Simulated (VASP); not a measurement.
# Mg2ZnO3 (P-3m1) in VASP: notebook

The runs below take Mg2ZnO3 through single point, with LDA.

Program: VASP 6.6.1. These are calculated values, not measurements. Logs are shortened: lines on timing, memory, paths and dates and some standing lists are left out, and cuts for length are marked.

## (1) The cell of the first run

Symmetry: P-3m1, No. 164, trigonal system. The conventional cell has a = 3.033 Å, b = 3.033 Å, c = 7.403 Å, α = 90.00°, β = 90.00°, γ = 120.00°. Within 2.8 Å of Mg (site symmetry 3m) lie 6 O at 2.12 to 2.14 Å. Zn (site symmetry -3m) has 6 O at 2.17 Å within 2.9 Å. O (site symmetry 3m) has 3 Mg at 2.12 Å and 3 Zn at 2.17 Å within 2.8 Å. Within 2.8 Å of O (site symmetry -3m) lie 6 Mg at 2.14 Å.

## (2) Single point, LDA

Input file POSCAR:

```
Mg2ZnO3
1.0
    3.0329985910      0.0000000000      0.0000000000
   -1.5164992955      2.6266538294      0.0000000000
    0.0000000000      0.0000000000      7.4033160000
Mg Zn O
2 1 3
Direct
    0.3333333300      0.6666666700      0.6658000000
    0.6666666700      0.3333333300      0.3342000000
    0.0000000000      0.0000000000      0.0000000000
    0.3333333300      0.6666666700      0.1726190000
    0.6666666700      0.3333333300      0.8273810000
    0.0000000000      0.0000000000      0.5000000000
```

Input file INCAR.step1:

```
SYSTEM = Mg2ZnO3
ALGO     = Normal         ! electronic algorithm
EDIFF    = 1E-6           ! SCF threshold, eV
ENCUT    = 520            ! plane-wave cutoff, eV
GGA_COMPAT= .FALSE.      
ISIF     = 2              ! what is computed and relaxed
ISMEAR   = 0              ! smearing method
LASPH    = .TRUE.         ! aspherical terms in the spheres
LCHARG   = .TRUE.         ! write CHGCAR
LORBIT   = 11             ! projections on sites
LREAL    = .FALSE.        ! projectors in reciprocal space
LWAVE    = .FALSE.        ! write WAVECAR
NBANDS   = 34             ! bands
NEDOS    = 2001           ! points of the DOS
NELM     = 120            ! most SCF steps
PREC     = Accurate       ! precision mode
SIGMA    = 0.05           ! smearing width, eV
```

Input file KPOINTS.step1:

```
k-points
0
G
  9 9 4
  0 0 0
```

Input file INCAR.step2:

```
SYSTEM = Mg2ZnO3
ALGO     = Normal         ! electronic algorithm
EDIFF    = 1E-6           ! SCF threshold, eV
ENCUT    = 520            ! plane-wave cutoff, eV
GGA_COMPAT= .FALSE.      
ICHARG   = 11             ! starting density
ISIF     = 2              ! what is computed and relaxed
ISMEAR   = -5             ! smearing method
LASPH    = .TRUE.         ! aspherical terms in the spheres
LCHARG   = .FALSE.        ! write CHGCAR
LORBIT   = 11             ! projections on sites
LREAL    = .FALSE.        ! projectors in reciprocal space
LWAVE    = .FALSE.        ! write WAVECAR
NBANDS   = 34             ! bands
NEDOS    = 2001           ! points of the DOS
NELM     = 120            ! most SCF steps
PREC     = Accurate       ! precision mode
SIGMA    = 0.05           ! smearing width, eV
```

Input file KPOINTS.step2:

```
k-points
0
G
  14 14 6
  0 0 0
```

Potentials or basis: VASP PAW LDA potentials, release 64 (Mg_sv, Zn, O).

The run is started by

```bash
cat potpaw_LDA.64/Mg_sv/POTCAR potpaw_LDA.64/Zn/POTCAR potpaw_LDA.64/O/POTCAR > POTCAR
cp INCAR.step1 INCAR
cp KPOINTS.step1 KPOINTS
mpirun -np 1 vasp_std > vasp.out
cp INCAR.step2 INCAR
cp KPOINTS.step2 KPOINTS
mpirun -np 1 vasp_std > vasp.out
```

OUTCAR:

```text
SYSTEM = Mg2ZnO3
   EDIFF = 1E-6
   ENCUT = 520
   ICHARG = 11
   ISIF = 2
   ISMEAR = -5
   LASPH = .TRUE.
   LORBIT = 11
   LREAL = .FALSE.
   NELM = 120
   PREC = Accurate

 ion  position               nearest neighbor table
   1  0.333  0.667  0.666-   5 2.12   5 2.12   5 2.12
   2  0.667  0.333  0.334-   4 2.12   4 2.12   4 2.12
   3  0.000  0.000  0.000-   4 2.17   5 2.17   4 2.17   5 2.17   5 2.17   4 2.17
   4  0.333  0.667  0.173-   2 2.12   2 2.12   2 2.12   3 2.17   3 2.17   3 2.17
   5  0.667  0.333  0.827-   1 2.12   1 2.12   1 2.12   3 2.17   3 2.17   3 2.17
   6  0.000  0.000  0.500-

  LATTYP: Found a hexagonal cell.
 ALAT       =     3.0329985910
 C/A-ratio  =     2.4409229935

  Lattice vectors:

 A1 = (   3.0329985910,   0.0000000000,   0.0000000000)
 A2 = (  -1.5164992955,   2.6266538294,   0.0000000000)
 A3 = (   0.0000000000,   0.0000000000,   7.4033160000)

Analysis of symmetry for initial positions (statically):
=====================================================================
 Subroutine PRICEL returns:
 Original cell was already a primitive cell.

 Routine SETGRP: Setting up the symmetry group for a
 hexagonal supercell.

 Subroutine GETGRP returns: Found 12 space group operations
 (whereof 12 operations were pure point group operations)
 out of a pool of 24 trial point group operations.

The static configuration has the point symmetry D_3d.

Analysis of symmetry for dynamics (positions and initial velocities):
=====================================================================
 Subroutine PRICEL returns:
 Original cell was already a primitive cell.

 Routine SETGRP: Setting up the symmetry group for a
 hexagonal supercell.

 Subroutine GETGRP returns: Found 12 space group operations
 (whereof 12 operations were pure point group operations)
 out of a pool of 24 trial point group operations.

The dynamic configuration has the point symmetry D_3d.

 Subroutine INISYM returns: Found 12 space group operations
 (whereof 12 operations are pure point group operations),
 and found     1 'primitive' translations

----------------------------------------------------------------------------------------

                                     Primitive cell

  volume of cell :      58.9795

  direct lattice vectors                    reciprocal lattice vectors
[... 110 lines left out ...]
   EMIN   =  10.00;   EMAX   =-10.00  energy-range for DOS
   EFERMI =   0.00;   METHOD = LEGACY
   ISMEAR =    -5;   SIGMA  =   0.05  broadening in eV -4-tet -1-fermi 0-gaus
   EFERMI_NEDOS =   21; number of points for ismear=-14 and -15
   IALGO  =     38    algorithm
   IMIX   =      4    mixing-type and parameters
     AMIX     =   0.40;   BMIX     =  1.00
     AMIX_MAG =   1.60;   BMIX_MAG =  1.00
  volume/ion in A,a.u.               =       9.83        66.34
  Fermi-wavevector in a.u.,A,eV,Ry     =   1.549403  2.927947 32.662821  2.400650
  Thomas-Fermi vector in A             =   2.654215
   LORBIT       =     11    0 simple, 1 ext, 2 COOP (PROOUT), +10 PAW based schemes
   GGA     = CA    functional components
   LHFCALC =     F    Hartree Fock is set to
   AEXX    =    0.0000 exact exchange contribution
   IVDW    =     0    specifies the selected vdW correction
   LEPSILON=     F    determine dielectric tensor
   LRPA    =     F    only Hartree local field effects (RPA)
 non-spin polarized calculation
 Fermi weights with tetrahedron method with Bloechl corrections
  energy-cutoff  :      520.00
  volume of cell :       58.98
 maximum number of plane-waves:      1612
 NGX is ok and might be reduce to    24

 number of electron      50.0000032 magnetization

 Free energy of the ion-electron system (eV)
  ---------------------------------------------------
  ext. energy  EPLUGINS =         0.00000000
  ---------------------------------------------------
  free energy    TOTEN  =       -36.71571476 eV

  energy without entropy =      -36.71571476  energy(sigma->0) =      -36.71571476

 E-fermi :   2.3437     XC(G=0): -12.0429

 val. band max:        2.3025847387   @ k =   0.0000   0.0000   0.5000
 cond. band min:       5.1406492866   @ k =   0.0000   0.0000   0.0000
 fundamental gap:      2.8380645479
 Fermi energy:         2.3436943514

 k-point     1 :       0.0000    0.0000    0.0000
  band No.  band energies     occupation
      1     -69.4807      2.00000
      2     -69.4749      2.00000
      3     -37.0181      2.00000
      4     -36.9800      2.00000
      5     -36.9647      2.00000
      6     -36.9647      2.00000
[... 877 lines left out ...]
     33      13.7018      0.00000
     34      14.1327      0.00000

 [... further k-points ...]

------------------------ aborting loop because EDIFF is reached ----------------------------------------

  FORCE on cell =-STRESS in cart. coord.  units (eV):
  Direction    XX          YY          ZZ          XY          YZ          ZX
  --------------------------------------------------------------------------------------
  -------------------------------------------------------------------------------------
  Total       -4.5636718     -4.5636718     -4.6246740      0.0000000      0.0000000     -0.0000000
  in kB     -123.9720135   -123.9720134   -125.6291366      0.0000000      0.0000000     -0.0000000
  external PRESSURE =    -124.5243878 kB  Pullay stress =       0.0000000 kB

 VOLUME and BASIS-vectors are now :
 -----------------------------------------------------------------------------
  energy-cutoff  :      520.00
  volume of cell :       58.98
      direct lattice vectors                 reciprocal lattice vectors
     3.032998591  0.000000000  0.000000000     0.329706714  0.190356260  0.000000000
    -1.516499296  2.626653829  0.000000000     0.000000000  0.380712521  0.000000000
     0.000000000  0.000000000  7.403316000     0.000000000  0.000000000  0.135074607

 POSITION                                       TOTAL-FORCE (eV/Angst)
 -----------------------------------------------------------------------------------
     -0.00000      1.75110      4.92913        -0.000000      0.000000      0.014710
      1.51650      0.87555      2.47419         0.000000      0.000000     -0.014710
      0.00000      0.00000      0.00000         0.000000      0.000000      0.000000
     -0.00000      1.75110      1.27795         0.000000     -0.000000     -0.212103
      1.51650      0.87555      6.12536         0.000000      0.000000      0.212103
      0.00000      0.00000      3.70166         0.000000      0.000000      0.000000
 -----------------------------------------------------------------------------------
    total drift:                                0.000000     -0.000000      0.000000

  FREE ENERGIE OF THE ION-ELECTRON SYSTEM (eV)
  ---------------------------------------------------
  free  energy   TOTEN  =       -36.7157147630 eV

  energy  without entropy=      -36.7157147630  energy(sigma->0) =      -36.71571476

 total charge

# of ion       s       p       d       tot
------------------------------------------
    1        2.071   6.004   0.039   8.113
    2        2.071   6.004   0.039   8.113
    3        0.408   0.399   9.904  10.711
    4        1.539   3.457   0.000   4.997
    5        1.539   3.457   0.000   4.997
    6        1.530   3.511   0.000   5.041
--------------------------------------------------
tot          9.158  22.833   9.981  41.972
```

OUTCAR.step1:

```text
SYSTEM = Mg2ZnO3
   EDIFF = 1E-6
   ENCUT = 520
   ISIF = 2
   ISMEAR = 0
   LASPH = .TRUE.
   LORBIT = 11
   LREAL = .FALSE.
   NELM = 120
   PREC = Accurate

[... 1129 lines left out ...]
  ---------------------------------------------------
  free  energy   TOTEN  =       -36.7151258829 eV

  energy  without entropy=      -36.7151258829  energy(sigma->0) =      -36.71512588

 total charge

# of ion       s       p       d       tot
------------------------------------------
    1        2.071   6.004   0.039   8.113
    2        2.071   6.004   0.039   8.113
    3        0.408   0.399   9.904  10.711
    4        1.539   3.457   0.000   4.997
    5        1.539   3.457   0.000   4.997
    6        1.530   3.511   0.000   5.041
--------------------------------------------------
tot          9.158  22.833   9.981  41.972
```

Run time: 2.8 min. Hardware: 1 thread of Intel Xeon Platinum 8488C (Sapphire Rapids), shared host; peak memory 0.32 GiB.

Results:

| Property | Result |
| --- | --- |
| Valence electrons inside the program's atomic spheres | Mg 8.11; Zn 10.71; O 5.00, 5.04 (equal values listed once) |

Caveat: the cutoff is under 1.25 times the usual one of these potentials, so pressure, stress and relaxed cells hold a basis-set (Pulay) error.

## (3) Single point, LDA

POSCAR is that of step 2.

Edit INCAR.step1 of step 2 so:

```diff
@@ -3,3 +3,3 @@
 EDIFF    = 1E-6           ! SCF threshold, eV
-ENCUT    = 520            ! plane-wave cutoff, eV
+ENCUT    = 750            ! plane-wave cutoff, eV
 GGA_COMPAT= .FALSE.
```

KPOINTS.step1 is that of step 2.

Edit INCAR.step2 of step 2 so:

```diff
@@ -3,3 +3,3 @@
 EDIFF    = 1E-6           ! SCF threshold, eV
-ENCUT    = 520            ! plane-wave cutoff, eV
+ENCUT    = 750            ! plane-wave cutoff, eV
 GGA_COMPAT= .FALSE.
```

KPOINTS.step2 is that of step 2.

Potentials or basis: VASP PAW LDA potentials, release 64 (Mg_sv, Zn, O).

The run is started by

```bash
cat potpaw_LDA.64/Mg_sv/POTCAR potpaw_LDA.64/Zn/POTCAR potpaw_LDA.64/O/POTCAR > POTCAR
cp INCAR.step1 INCAR
cp KPOINTS.step1 KPOINTS
mpirun -np 1 vasp_std > vasp.out
cp INCAR.step2 INCAR
cp KPOINTS.step2 KPOINTS
mpirun -np 1 vasp_std > vasp.out
```

OUTCAR:

```text
SYSTEM = Mg2ZnO3
   EDIFF = 1E-6
   ENCUT = 750
   ICHARG = 11
   ISIF = 2
   ISMEAR = -5
   LASPH = .TRUE.
   LORBIT = 11
   LREAL = .FALSE.
   NELM = 120
   PREC = Accurate

 ion  position               nearest neighbor table
   1  0.333  0.667  0.666-   5 2.12   5 2.12   5 2.12
   2  0.667  0.333  0.334-   4 2.12   4 2.12   4 2.12
   3  0.000  0.000  0.000-   4 2.17   5 2.17   4 2.17   5 2.17   5 2.17   4 2.17
   4  0.333  0.667  0.173-   2 2.12   2 2.12   2 2.12   3 2.17   3 2.17   3 2.17
   5  0.667  0.333  0.827-   1 2.12   1 2.12   1 2.12   3 2.17   3 2.17   3 2.17
   6  0.000  0.000  0.500-

  LATTYP: Found a hexagonal cell.
 ALAT       =     3.0329985910
 C/A-ratio  =     2.4409229935
[... 1100 lines left out ...]
  energy-cutoff  :      750.00
  volume of cell :       58.98
      direct lattice vectors                 reciprocal lattice vectors
     3.032998591  0.000000000  0.000000000     0.329706714  0.190356260  0.000000000
    -1.516499296  2.626653829  0.000000000     0.000000000  0.380712521  0.000000000
     0.000000000  0.000000000  7.403316000     0.000000000  0.000000000  0.135074607

 POSITION                                       TOTAL-FORCE (eV/Angst)
 -----------------------------------------------------------------------------------
     -0.00000      1.75110      4.92913        -0.000000      0.000000      0.013635
      1.51650      0.87555      2.47419        -0.000000     -0.000000     -0.013635
      0.00000      0.00000      0.00000         0.000000      0.000000      0.000000
     -0.00000      1.75110      1.27795         0.000000     -0.000000     -0.209609
      1.51650      0.87555      6.12536         0.000000      0.000000      0.209609
      0.00000      0.00000      3.70166         0.000000      0.000000      0.000000
 -----------------------------------------------------------------------------------
    total drift:                               -0.000000      0.000000     -0.000000

  FREE ENERGIE OF THE ION-ELECTRON SYSTEM (eV)
  ---------------------------------------------------
  free  energy   TOTEN  =       -36.7110314028 eV

  energy  without entropy=      -36.7110314028  energy(sigma->0) =      -36.71103140

 total charge

# of ion       s       p       d       tot
------------------------------------------
    1        2.072   6.004   0.038   8.115
    2        2.072   6.004   0.038   8.115
    3        0.408   0.399   9.905  10.712
    4        1.536   3.461   0.000   4.996
    5        1.536   3.461   0.000   4.996
    6        1.526   3.515   0.000   5.041
--------------------------------------------------
tot          9.149  22.843   9.982  41.974
```

OUTCAR.step1:

```text
SYSTEM = Mg2ZnO3
   EDIFF = 1E-6
   ENCUT = 750
   ISIF = 2
   ISMEAR = 0
   LASPH = .TRUE.
   LORBIT = 11
   LREAL = .FALSE.
   NELM = 120
   PREC = Accurate

[... 1129 lines left out ...]
  ---------------------------------------------------
  free  energy   TOTEN  =       -36.7103454801 eV

  energy  without entropy=      -36.7103454801  energy(sigma->0) =      -36.71034548

 total charge

# of ion       s       p       d       tot
------------------------------------------
    1        2.072   6.004   0.038   8.115
    2        2.072   6.004   0.038   8.115
    3        0.408   0.399   9.905  10.712
    4        1.536   3.461   0.000   4.996
    5        1.536   3.461   0.000   4.996
    6        1.526   3.515   0.000   5.041
--------------------------------------------------
tot          9.149  22.843   9.982  41.974
```

OSZICAR.step1:

```text
N       E                     dE             d eps       ncg     rms          rms(c)
DAV:   1     0.688107012940E+03    0.68811E+03   -0.35987E+04  3052   0.251E+03
DAV:   2     0.381290038281E+02   -0.64998E+03   -0.61902E+03  3028   0.639E+02
DAV:   3    -0.355749312927E+02   -0.73704E+02   -0.72717E+02  4248   0.190E+02
DAV:   4    -0.411499149828E+02   -0.55750E+01   -0.55035E+01  3904   0.429E+01
DAV:   5    -0.416058545894E+02   -0.45594E+00   -0.45566E+00  3776   0.790E+00    0.147E+01
DAV:   6    -0.367885483571E+02    0.48173E+01   -0.12756E+01  4102   0.507E+01    0.739E+00
DAV:   7    -0.368124857611E+02   -0.23937E-01   -0.21528E+00  3478   0.106E+01    0.444E+00
DAV:   8    -0.367394189930E+02    0.73067E-01   -0.46327E-01  3720   0.485E+00    0.118E+00
DAV:   9    -0.367103823826E+02    0.29037E-01   -0.61227E-02  3978   0.279E+00    0.303E-01
DAV:  10    -0.367103963999E+02   -0.14017E-04   -0.19565E-02  3610   0.771E-01    0.939E-02
DAV:  11    -0.367103449207E+02    0.51479E-04   -0.58656E-04  3916   0.222E-01    0.340E-02
DAV:  12    -0.367103533082E+02   -0.83875E-05   -0.10828E-04  3962   0.180E-01    0.241E-02
DAV:  13    -0.367103455245E+02    0.77837E-05   -0.26832E-05  3538   0.736E-02    0.410E-03
DAV:  14    -0.367103454801E+02    0.44356E-07   -0.40770E-06  3262   0.146E-02
   1 F= -.36710345E+02 E0= -.36710345E+02  d E =-.516482E-13
```

It took 4.4 min on 1 thread of Intel Xeon Platinum 8559C (Emerald Rapids), shared host; peak memory 0.46 GiB.

Results:

| Item | Value |
| --- | --- |
| Valence electrons inside the program's atomic spheres | Mg 8.12; Zn 10.71; O 5.00, 5.04 (equal values listed once) |

Levels at points of the mesh, in eV from the valence-band top:
```csv
k point,band 21,band 22,band 23,band 24,band 25,band 26,band 27,band 28,band 29,band 30
"(0.00, 0.00, 0.00)",-0.45,-0.42,-0.42,-0.09,-0.09,2.84,6.22,6.50,11.06,11.62
"(0.50, 0.00, 0.00)",-1.84,-1.64,-1.15,-0.75,-0.37,6.24,7.31,8.44,9.52,10.81
"(0.00, 0.00, 0.50)",-0.74,-0.69,-0.69,0.00,0.00,3.93,5.13,6.74,11.20,12.77
"(0.50, 0.00, 0.50)",-1.91,-1.74,-1.33,-0.29,-0.25,6.46,6.57,8.86,10.07,10.63
```

A second look at the settings:

There is a fault in the input of one of the VASP runs behind these results (Mg2ZnO3, LDA, 9×9×4 mesh, Mg_sv). ENCUT = 520 eV leaves little margin over the default cutoff (ENMAX) of the Mg_sv potential. An incomplete basis shows most in the stress, where it acts as a false pressure (Pulay stress), and so also in a relaxed cell. The usual choice for stresses is about 1.3 times the largest ENMAX.

So the calculation was run again with this line in the INCAR, and nothing else changed:

```
ENCUT = 650
```

|  | first run | second run |
| --- | --- | --- |
| pressure (GPa) | -12.39 | -11.73 |
| gap on the k mesh (eV) | 2.84 | 2.84 |

With the change the pressure rises by 0.66 GPa. As far as this setting goes, the second run's values are the better ones. The other settings and the input cell are as before, and weren't tested.

Both runs used VASP 6.6.1, the later one in a build with local bug fixes that don't change this comparison. The second took 148 s on one core of an Intel Xeon 6975P-C, on a shared host.
